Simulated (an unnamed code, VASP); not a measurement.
# InTe in two plane-wave programs

Wanted: the spread between two codes on one cell, functional and k mesh. The cell is taken from a series of runs on this material, whose earlier steps may have relaxed, scaled, displaced or heated it; both programs get it as it stands.

Main program and level: unnamed code; plane waves, with VASP 6.6.1 beside it; PBE.

### Step 1. Set-up

The cell holds 4 atoms: 2 In and 2 Te. Cell: a = 4.515 Å, b = 4.515 Å, c = 34.500 Å, α = 90.0°, β = 90.0°, γ = 120.0°. Vacuum lies along c.

As a file:

```xyz
4
Lattice="4.5147 0.0000 0.0000 -2.2574 3.9099 0.0000 0.0000 0.0000 34.5000" Properties=species:S:1:pos:R:3
In    0.0000    2.6066   12.4164
In    0.0000    2.6066    9.5836
Te    2.2574    1.3033   13.7285
Te    2.2574    1.3033    8.2715
```

### Step 2. VASP: zone-centre phonons, PBE

Second derivatives magnify differences that forces hide, and they need a tight electronic threshold.

Lines of VASP's logs that name or quote its potential files are left out.

INCAR

```
SYSTEM = InTe
PREC = Accurate
ENCUT = 500
EDIFF = 1E-08
NELM = 120
ISMEAR = 0
SIGMA = 0.01
LREAL = .FALSE.
ALGO = Normal
GGA = PE
NBANDS = 25
LORBIT = 11
LWAVE = .FALSE.
LCHARG = .FALSE.
ISIF = 2
LDIPOL = .TRUE.
IDIPOL = 3
DIPOL = 0.5 0.5 0.319
LVHAR = .TRUE.
IBRION = 8
LASPH = .TRUE.
GGA_COMPAT = .FALSE.
EFERMI = MIDGAP
NELMDL = -8
KPAR = 2
```

POSCAR

```
InTe
1.0
    4.5147365223      0.0000000000      0.0000000000
   -2.2573682611      3.9098765197      0.0000000000
    0.0000000000      0.0000000000     34.5000080000
In Te
2 2
Direct
    0.3333333333      0.6666666667      0.3598944117
    0.3333333333      0.6666666667      0.2777865998
    0.6666666667      0.3333333333      0.3979280096
    0.6666666667      0.3333333333      0.2397530019
```

KPOINTS

```
Automatic mesh
0
Gamma
9 9 1
0 0 0
```

Potentials, in the order of the species: In_d and Te (PBE family, release 64).

Command:

```bash
> mpirun -np 2 vasp_std
```

Numbers of over 12 decimals in the logs are rounded to 6 here.

Output:

```text
[banner, memory and clock lines left out]
running    2 mpi-ranks, on    1 nodes
 distrk:  each k-point on    1 cores,    2 groups
 distr:  one band on    1 cores,    1 groups

 POSCAR found type information on POSCAR InTe
 POSCAR found :  2 types and       4 ions
 LDA part: xc-table for (Slater+PW92), standard interpolation
 POSCAR, INCAR and KPOINTS ok, starting setup
 FFT: planning ... GRIDC
 FFT: planning ... GRID_SOFT
 FFT: planning ... GRID
 WAVECAR not read
 entering main loop
       N       E                     dE             d eps       ncg     rms          rms(c)
DAV:   1     0.270250354634E+03    0.27025E+03   -0.13500E+04   704   0.106E+03
DAV:   2     0.124881020168E+02   -0.25776E+03   -0.25305E+03   713   0.267E+02
DAV:   3    -0.119817947353E+02   -0.24470E+02   -0.24375E+02   767   0.106E+02
DAV:   4    -0.129048483573E+02   -0.92305E+00   -0.92247E+00   798   0.248E+01
DAV:   5    -0.129257854668E+02   -0.20937E-01   -0.20936E-01   903   0.354E+00
DAV:   6    -0.129267306176E+02   -0.94515E-03   -0.94515E-03   927   0.630E-01
DAV:   7    -0.129267570458E+02   -0.26428E-04   -0.26428E-04   943   0.944E-02
DAV:   8    -0.129267582932E+02   -0.12474E-05   -0.12469E-05   911   0.178E-02    0.649E+00
DAV:   9    -0.127298170060E+02    0.19694E+00   -0.42480E-01   784   0.753E+00    0.426E+00
DAV:  10    -0.127229408396E+02    0.68762E-02   -0.31176E-01   812   0.371E+00    0.856E-01
DAV:  11    -0.127171189781E+02    0.58219E-02   -0.29816E-02   751   0.178E+00    0.685E-01
DAV:  12    -0.127177073486E+02   -0.58837E-03   -0.42426E-03   756   0.350E-01    0.226E-01
DAV:  13    -0.127181199278E+02   -0.41258E-03   -0.43123E-04   784   0.125E-01    0.598E-02
DAV:  14    -0.127183109946E+02   -0.19107E-03   -0.15833E-04   649   0.599E-02    0.239E-02
[...]
DAV:  23    -0.127185562590E+02   -0.15173E-05   -0.10015E-08   558   0.364E-04    0.415E-04
DAV:  24    -0.127185571421E+02   -0.88310E-06   -0.52521E-09   522   0.239E-04    0.175E-04
DAV:  25    -0.127185575881E+02   -0.44596E-06   -0.42640E-09   512   0.307E-04    0.689E-05
DAV:  26    -0.127185578016E+02   -0.21352E-06    0.38823E-09   483   0.132E-04    0.278E-05
DAV:  27    -0.127185579851E+02   -0.18347E-06    0.29993E-09   463   0.108E-04    0.422E-05
DAV:  28    -0.127185580392E+02   -0.54182E-07    0.46569E-09   523   0.102E-04    0.481E-05
DAV:  29    -0.127185580536E+02   -0.14315E-07    0.50825E-09   495   0.556E-05    0.226E-05
DAV:  30    -0.127185580592E+02   -0.56248E-08    0.51523E-09   408   0.277E-05
   1 F= -.12718558E+02 E0= -.12718558E+02  d E =0.000000E+00
 Linear response reoptimize wavefunctions to high precision
DAV:   1    -0.127185580613E+02   -0.21118E-08    0.51485E-09   444   0.167E-05
DAV:   2    -0.127185580612E+02    0.10368E-09    0.51599E-09   325   0.996E-06
DAV:   3    -0.127185580613E+02   -0.11096E-09    0.51473E-09   323   0.771E-06
 Linear response DOF=           4
 Linear response progress:
  Degree of freedom:   1/  4
       N       E                     dE             d eps       ncg     rms          rms(c)
RMM:   1    -0.232966445731E+00   -0.23297E+00   -0.14178E-01  2969   0.405E+00
RMM:   2    -0.235292792997E+00   -0.23263E-02   -0.14468E-02  3376   0.859E-01    0.935E-02
RMM:   3    -0.235291114894E+00    0.16781E-05   -0.17507E-03  3724   0.278E-01    0.425E-02
[... 8 lines left out ...]
RMM:  12    -0.235069853612E+00    0.30486E-07    0.14260E-08  4303   0.152E-04    0.158E-04
RMM:  13    -0.235069939499E+00   -0.85887E-07   -0.10176E-08  4062   0.918E-05    0.819E-05
RMM:  14    -0.235069934480E+00    0.50194E-08   -0.25763E-08  4238   0.541E-05    0.669E-05
 first order change of Fermi-energy   0.15861E-05
 force on displaced ion       1 direction 1 :  -3.547   0.000   0.000
 Linear response progress:
  Degree of freedom:   2/  4
       N       E                     dE             d eps       ncg     rms          rms(c)
RMM:   1    -0.335497758162E+00   -0.33550E+00    0.24265E-01   892   0.972E+00
RMM:   2    -0.243431443203E+00    0.92066E-01   -0.16138E-02   973   0.515E+00    0.601E-01
RMM:   3    -0.246202741498E+00   -0.27713E-02   -0.67534E-02  1102   0.181E+00    0.208E-01
[... 3 lines left out ...]
RMM:   7    -0.244411689769E+00    0.94591E-04   -0.16859E-04  1015   0.660E-02    0.171E-02
RMM:   8    -0.244400683827E+00    0.11006E-04   -0.36667E-05  1166   0.281E-02    0.131E-02
RMM:   9    -0.244394851503E+00    0.58323E-05   -0.41415E-06  1159   0.960E-03    0.131E-02
RMM:  10    -0.244397727198E+00   -0.28757E-05   -0.33385E-06   990   0.620E-03    0.713E-03
RMM:  11    -0.244397953961E+00   -0.22676E-06   -0.33096E-06  1059   0.698E-03    0.234E-03
RMM:  12    -0.244397745137E+00    0.20882E-06   -0.10183E-06  1033   0.352E-03    0.308E-03
RMM:  13    -0.244401962655E+00   -0.42175E-05   -0.45006E-07  1103   0.224E-03    0.454E-03
RMM:  14    -0.244412090601E+00   -0.10128E-04   -0.46593E-07  1042   0.211E-03    0.169E-03
[...]
RMM:  21    -0.244418673963E+00    0.15802E-06   -0.41072E-08  1146   0.150E-04    0.143E-04
RMM:  22    -0.244418547918E+00    0.12605E-06    0.23875E-08  1052   0.740E-05    0.269E-05
RMM:  23    -0.244418463135E+00    0.84783E-07   -0.15553E-08  1177   0.504E-05    0.542E-05
RMM:  24    -0.244418403215E+00    0.59919E-07    0.18732E-08  1157   0.356E-05    0.164E-05
RMM:  25    -0.244418372584E+00    0.30631E-07    0.28033E-09  1182   0.168E-05    0.567E-06
RMM:  26    -0.244418348743E+00    0.23841E-07    0.18807E-09  1126   0.111E-05    0.650E-06
RMM:  27    -0.244418335308E+00    0.13436E-07    0.15680E-10  1144   0.712E-06    0.473E-06
RMM:  28    -0.244418330244E+00    0.50639E-08   -0.15298E-09  1044   0.560E-06    0.168E-06
 first order change of Fermi-energy   0.30698E+00
 force on displaced ion       1 direction 3 :  -0.000   0.000  -5.130
 Linear response progress:
  Degree of freedom:   3/  4
       N       E                     dE             d eps       ncg     rms          rms(c)
RMM:   1    -0.480034142112E-01   -0.48003E-01    0.60532E-02  3941   0.992E-01
RMM:   2    -0.462725105306E-01    0.17309E-02    0.59297E-04  3400   0.391E-01    0.902E-02
RMM:   3    -0.468499270008E-01   -0.57742E-03   -0.11516E-03  3860   0.143E-01    0.427E-02
RMM:   4    -0.469554100492E-01   -0.10548E-03   -0.10152E-04  3841   0.553E-02    0.279E-02
RMM:   5    -0.470175048712E-01   -0.62095E-04   -0.13593E-05  3783   0.221E-02    0.675E-03
RMM:   6    -0.470194227839E-01   -0.19179E-05   -0.27152E-06  3854   0.743E-03    0.325E-03
RMM:   7    -0.470154336112E-01    0.39892E-05   -0.45337E-07  3630   0.322E-03    0.648E-04
RMM:   8    -0.470175738189E-01   -0.21402E-05    0.63497E-08  3935   0.113E-03    0.525E-04
RMM:   9    -0.470178486019E-01   -0.27478E-06    0.45321E-07  4252   0.410E-04    0.536E-04
RMM:  10    -0.470178704519E-01   -0.21850E-07    0.18961E-07  3356   0.229E-04    0.138E-04
RMM:  11    -0.470180624508E-01   -0.19200E-06   -0.38527E-08  3975   0.920E-05    0.575E-05
RMM:  12    -0.470180619007E-01    0.55017E-09   -0.34711E-08  4227   0.379E-05    0.315E-05
 first order change of Fermi-energy  -0.12070E-05
 force on displaced ion       3 direction 1 :  -3.763  -0.001  -0.000
 Linear response progress:
  Degree of freedom:   4/  4
       N       E                     dE             d eps       ncg     rms          rms(c)
RMM:   1    -0.112956429684E+00   -0.11296E+00   -0.78427E-02  1289   0.451E+00
RMM:   2    -0.758073773863E-01    0.37149E-01   -0.13667E-01   981   0.256E+00    0.229E-01
RMM:   3    -0.649526070490E-01    0.10855E-01   -0.72125E-03   961   0.953E-01    0.869E-02
RMM:   4    -0.647105558374E-01    0.24205E-03   -0.45126E-04  1004   0.179E-01    0.386E-02
RMM:   5    -0.647526373327E-01   -0.42081E-04   -0.19144E-04  1089   0.749E-02    0.397E-02
RMM:   6    -0.647691699322E-01   -0.16533E-04   -0.48446E-05  1097   0.298E-02    0.325E-02
RMM:   7    -0.648009617841E-01   -0.31792E-04   -0.52751E-06  1007   0.126E-02    0.118E-02
RMM:   8    -0.648460701643E-01   -0.45108E-04   -0.19576E-05  1109   0.268E-02    0.118E-02
RMM:   9    -0.648449809278E-01    0.10892E-05    0.12187E-06  1067   0.611E-03    0.495E-03
RMM:  10    -0.648544130570E-01   -0.94321E-05   -0.98394E-07  1033   0.227E-03    0.384E-03
RMM:  11    -0.648924465880E-01   -0.38034E-04   -0.17937E-08  1133   0.590E-03    0.312E-03
RMM:  12    -0.648920782705E-01    0.36832E-06   -0.11753E-06  1032   0.115E-03    0.186E-03
RMM:  13    -0.649045617816E-01   -0.12484E-04   -0.57945E-07   974   0.141E-03    0.611E-04
RMM:  14    -0.649162426745E-01   -0.11681E-04   -0.66470E-07   969   0.116E-03    0.106E-03
[...]
RMM:  21    -0.649217015708E-01    0.36398E-06    0.24812E-08  1139   0.960E-05    0.189E-04
RMM:  22    -0.649215862354E-01    0.11534E-06   -0.15039E-08  1009   0.459E-05    0.115E-04
RMM:  23    -0.649213503971E-01    0.23584E-06    0.22610E-08  1142   0.484E-05    0.179E-05
RMM:  24    -0.649212341514E-01    0.11625E-06   -0.13418E-08  1117   0.244E-05    0.267E-05
RMM:  25    -0.649211417304E-01    0.92421E-07    0.13128E-08  1111   0.154E-05    0.818E-06
RMM:  26    -0.649211096039E-01    0.32127E-07   -0.17304E-08  1138   0.877E-06    0.569E-06
RMM:  27    -0.649210944306E-01    0.15173E-07    0.13565E-08   977   0.588E-06    0.274E-06
RMM:  28    -0.649210891968E-01    0.52338E-08   -0.10975E-08   931   0.508E-06    0.275E-06
 first order change of Fermi-energy  -0.72285E-01
 force on displaced ion       3 direction 3 :   0.000  -0.000  -6.126
 Linear response finished
```

Hardware: 2 MPI ranks of Intel Xeon Platinum 8259CL at 2.50GHz (Skylake/Cascade Lake), shared host.

OUTCAR, selected parts (step 2):

```text
ion  position               nearest neighbor table
   1  0.333  0.667  0.360-   2 2.83   3 2.92   3 2.92   3 2.92
   2  0.333  0.667  0.278-   1 2.83   4 2.92   4 2.92   4 2.92
   3  0.667  0.333  0.398-   1 2.92   1 2.92   1 2.92
   4  0.667  0.333  0.240-   2 2.92   2 2.92   2 2.92

  LATTYP: Found a hexagonal cell.
 ALAT       =     4.5147365223
 C/A-ratio  =     7.6416437215

 Subroutine GETGRP returns: Found 12 space group operations
 (whereof  6 operations were pure point group operations)

The static configuration has the point symmetry C_3v.
 The point group associated with its full space group is D_3h.

 Found     12 irreducible k-points:

   k-points           NKPTS =     12   k-points in BZ     NKDIM =     12   number of bands    NBANDS=     25

   dimension x,y,z NGX =    36 NGY =   36 NGZ =  252
   dimension x,y,z NGXF=    72 NGYF=   72 NGZF=  504

   ENCUT  =  500.0 eV  36.75 Ry    6.06 a.u.   8.23  8.23 62.90*2*pi/ulx,y,z

   NELECT =      38.0000    total number of electrons

 k-points in reciprocal lattice and weights: Automatic mesh
   0.00000000  0.00000000  0.00000000       0.012
   0.11111111  0.00000000  0.00000000       0.074
   0.22222222  0.00000000  0.00000000       0.074
   0.33333333  0.00000000  0.00000000       0.074
   0.44444444  0.00000000  0.00000000       0.074
   0.11111111  0.11111111  0.00000000       0.074
   0.22222222  0.11111111  0.00000000       0.148
   0.33333333  0.11111111  0.00000000       0.148
   0.44444444  0.11111111  0.00000000       0.074
   0.22222222  0.22222222  0.00000000       0.074
   0.33333333  0.22222222  0.00000000       0.148
   0.33333333  0.33333333  0.00000000       0.025

 dipolmoment           0.000000      0.000000      0.000001 electrons x Angstroem

 average (electrostatic) potential at core
       1-104.0035       2-104.0035       3 -96.8355       4 -96.8355

  Total       -1.4813751     -1.4813751      0.0099284     -0.0000000      0.0000000      0.0000000
  in kB       -3.8972744     -3.8972744      0.0261202     -0.0000000      0.0000000      0.0000000
  external PRESSURE =      -2.5894762 kB  Pullay stress =       0.0000000 kB

  energy-cutoff  :      500.00
  volume of cell :      609.00
      direct lattice vectors                 reciprocal lattice vectors
     4.514736522  0.000000000  0.000000000     0.221496868  0.127881276  0.000000000
    -2.257368261  3.909876520  0.000000000     0.000000000  0.255762553  0.000000000
     0.000000000  0.000000000 34.500008000     0.000000000  0.000000000  0.028985501

 POSITION                                       TOTAL-FORCE (eV/Angst)
 -----------------------------------------------------------------------------------
     -0.00000      2.60658     12.41636         0.000000      0.000000     -0.009256
     -0.00000      2.60658      9.58364        -0.000000      0.000000      0.009256
      2.25737      1.30329     13.72852        -0.000000     -0.000000      0.010825
      2.25737      1.30329      8.27148        -0.000000     -0.000000     -0.010825
 -----------------------------------------------------------------------------------
    total drift:                                0.000000     -0.000000      0.000048

 Eigenvectors and eigenvalues of the dynamical matrix
 ----------------------------------------------------

   1 f  =    5.559193 THz    34.929441 2PiTHz  185.434724 cm-1    22.990965 meV
             X         Y         Z           dx          dy          dz
     -0.000000  2.606584 12.416360    -0.000000    0.000000    0.661030
     -0.000000  2.606584  9.583640    -0.000000    0.000000   -0.661030
      2.257368  1.303292 13.728520     0.000000   -0.000000   -0.251075
      2.257368  1.303292  8.271480     0.000000   -0.000000    0.251075

   2 f  =    4.023650 THz    25.281341 2PiTHz  134.214532 cm-1    16.640474 meV
             X         Y         Z           dx          dy          dz
     -0.000000  2.606584 12.416360     0.000000   -0.000000   -0.160630
     -0.000000  2.606584  9.583640     0.000000   -0.000000   -0.160630
      2.257368  1.303292 13.728520    -0.000000    0.000000    0.688620
      2.257368  1.303292  8.271480    -0.000000    0.000000    0.688620

   3 f  =    3.861064 THz    24.259781 2PiTHz  128.791235 cm-1    15.968071 meV
             X         Y         Z           dx          dy          dz
     -0.000000  2.606584 12.416360    -0.380047   -0.342506   -0.000000
     -0.000000  2.606584  9.583640    -0.380047   -0.342506    0.000000
      2.257368  1.303292 13.728520     0.362591    0.326775    0.000000
      2.257368  1.303292  8.271480     0.362591    0.326775    0.000000

   4 f  =    3.861064 THz    24.259781 2PiTHz  128.791235 cm-1    15.968071 meV
             X         Y         Z           dx          dy          dz
     -0.000000  2.606584 12.416360     0.342506   -0.380047    0.000000
     -0.000000  2.606584  9.583640     0.342506   -0.380047    0.000000
      2.257368  1.303292 13.728520    -0.326775    0.362591   -0.000000
      2.257368  1.303292  8.271480    -0.326775    0.362591   -0.000000

   5 f  =    3.718421 THz    23.363530 2PiTHz  124.033181 cm-1    15.378148 meV
             X         Y         Z           dx          dy          dz
     -0.000000  2.606584 12.416360     0.371188    0.334527   -0.000000
     -0.000000  2.606584  9.583640    -0.371188   -0.334527    0.000000
      2.257368  1.303292 13.728520    -0.371650   -0.334943    0.000000
      2.257368  1.303292  8.271480     0.371650    0.334943    0.000000

   6 f  =    3.718421 THz    23.363530 2PiTHz  124.033181 cm-1    15.378148 meV
             X         Y         Z           dx          dy          dz
     -0.000000  2.606584 12.416360    -0.334527    0.371188    0.000000
     -0.000000  2.606584  9.583640     0.334527   -0.371188    0.000000
      2.257368  1.303292 13.728520     0.334943   -0.371650   -0.000000
      2.257368  1.303292  8.271480    -0.334943    0.371650   -0.000000

   7 f  =    2.289101 THz    14.382845 2PiTHz   76.356186 cm-1     9.466956 meV
             X         Y         Z           dx          dy          dz
     -0.000000  2.606584 12.416360     0.000000    0.000000    0.251075
     -0.000000  2.606584  9.583640    -0.000000   -0.000000   -0.251075
      2.257368  1.303292 13.728520    -0.000000   -0.000000    0.661030
      2.257368  1.303292  8.271480    -0.000000   -0.000000   -0.661030

   8 f  =    0.881633 THz     5.539462 2PiTHz   29.408101 cm-1     3.646138 meV
             X         Y         Z           dx          dy          dz
     -0.000000  2.606584 12.416360     0.371614    0.334983   -0.000000
     -0.000000  2.606584  9.583640    -0.371614   -0.334983   -0.000000
      2.257368  1.303292 13.728520     0.371153    0.334567   -0.000000
      2.257368  1.303292  8.271480    -0.371153   -0.334567    0.000000

   9 f  =    0.881633 THz     5.539462 2PiTHz   29.408101 cm-1     3.646138 meV
             X         Y         Z           dx          dy          dz
     -0.000000  2.606584 12.416360     0.334983   -0.371614   -0.000000
     -0.000000  2.606584  9.583640    -0.334983    0.371614   -0.000000
      2.257368  1.303292 13.728520     0.334567   -0.371153   -0.000000
      2.257368  1.303292  8.271480    -0.334567    0.371153   -0.000000

  10 f/i=    0.011086 THz     0.069655 2PiTHz    0.369786 cm-1     0.045848 meV
             X         Y         Z           dx          dy          dz
     -0.000000  2.606584 12.416360    -0.105356    0.476607   -0.000000
     -0.000000  2.606584  9.583640    -0.105356    0.476607   -0.000000
      2.257368  1.303292 13.728520    -0.110428    0.499551   -0.000000
      2.257368  1.303292  8.271480    -0.110428    0.499551   -0.000000

  11 f/i=    0.011086 THz     0.069655 2PiTHz    0.369786 cm-1     0.045848 meV
             X         Y         Z           dx          dy          dz
     -0.000000  2.606584 12.416360    -0.476607   -0.105356   -0.000000
     -0.000000  2.606584  9.583640    -0.476607   -0.105356   -0.000000
      2.257368  1.303292 13.728520    -0.499551   -0.110428   -0.000000
      2.257368  1.303292  8.271480    -0.499551   -0.110428   -0.000000

  12 f/i=    2.651167 THz    16.657773 2PiTHz   88.433408 cm-1    10.964340 meV
             X         Y         Z           dx          dy          dz
     -0.000000  2.606584 12.416360    -0.000000    0.000000    0.688620
     -0.000000  2.606584  9.583640    -0.000000    0.000000    0.688620
      2.257368  1.303292 13.728520    -0.000000    0.000000    0.160630
      2.257368  1.303292  8.271480    -0.000000    0.000000    0.160630

 ELASTIC MODULI CONTR FROM IONIC RELAXATION (kBar)
 Direction    XX          YY          ZZ          XY          YZ          ZX
 --------------------------------------------------------------------------------
 XX        -147.6649   -124.8400   -212.9275     -0.0000     -0.0000      0.0000
 YY        -124.8400   -147.6649   -212.9275     -0.0000     -0.0000      0.0000
 ZZ        -212.9275   -212.9275   -395.7393     -0.0000      0.0000      0.0000
 XY          -0.0000     -0.0000     -0.0000    -11.4125     -0.0000      0.0000
 YZ           0.0000     -0.0000      0.0000     -0.0000    -35.7803     -0.0000
 ZX           0.0000      0.0000      0.0000      0.0000     -0.0000    -71.3204
 --------------------------------------------------------------------------------

 vacuum level on the upper side and lower side of the slab         2.260         2.260
```

The gap is read on the k-mesh alone, so it is an upper bound where the band edges lie off the mesh. Energies printed during the response cycles are not total energies of the cell.

### Correction: the dipole correction in a response run

The input of VASP's phonon run in step 2 combines linear response (IBRION = 8) with the dipole correction (LDIPOL). VASP doesn't warn of that, but in this version the combination can spoil the modes that move atoms along the normal. The modes show it: a free slab can be moved in any direction at no cost, so three of them must be zero, yet only two lie within 10 cm⁻¹ of zero.

The rerun leaves the dipole correction out. Changes to INCAR:

```diff
-LDIPOL = .TRUE.
-IDIPOL = 3
-DIPOL = 0.5 0.5 0.319
-LVHAR = .TRUE.
```

VASP rounds the bands to 28 for these ranks. The runs side by side:

| run | LDIPOL |
| --- | --- |
| first run | on |
| rerun | off |
| finite displacements | on |

The modes in cm⁻¹, with imaginary ones negative and each column sorted, so that a row need not be the same vibration throughout:

| no. | first run | rerun | finite displacements |
| --- | --- | --- | --- |
| 1 | -88.4 | -0.4 | -0.3 |
| 2 | -0.4 | -0.4 | -0.3 |
| 3 | -0.4 | -0.2 | -0.1 |
| 4 | 29.4 | 29.4 | 29.8 |
| 5 | 29.4 | 29.4 | 29.8 |
| 6 | 76.4 | 76.2 | 76.1 |
| 7 | 124.0 | 124.0 | 124.1 |
| 8 | 124.0 | 124.0 | 124.1 |
| 9 | 128.8 | 128.8 | 128.9 |
| 10 | 128.8 | 128.8 | 128.9 |
| 11 | 134.2 | 142.0 | 142.1 |
| 12 | 185.4 | 185.5 | 185.4 |

Finite displacements (IBRION = 6) are an independent check, and do work with the dipole correction. Row by row, the rerun and that check differ by at most 0.4 cm⁻¹. The first run was on 2 MPI ranks of Intel Xeon Platinum 8259CL at 2.50GHz (Skylake/Cascade Lake), shared host. The new runs used another build of VASP 6.6.1, on 8 MPI ranks of AMD EPYC (Zen 3) in a virtual machine, shared host.

Row by row, the first run and the rerun differ most at no. 1 (-88.4 against -0.4 cm⁻¹) and no. 11 (134.2 against 142.0 cm⁻¹). These values supersede the first ones. Other numbers and conclusions above still rest on the first settings, and may be off too.

(Continued in part 2 of 2.)

[Lines on the potential files, build, host, timing and source positions are cut from VASP's logs without a mark.]

[Logs are printed without paths, hosts, clocks, repeated set-up lines and the standing remarks that a program may print on its own settings, such as how far it seeks lower states.]

[Hosts, paths, dates, database ids (printed as entryN), source tags and the programs' standing remarks are cut or masked in the printed files.]

[VASP runs that did not converge can be left out without a line of their own.]
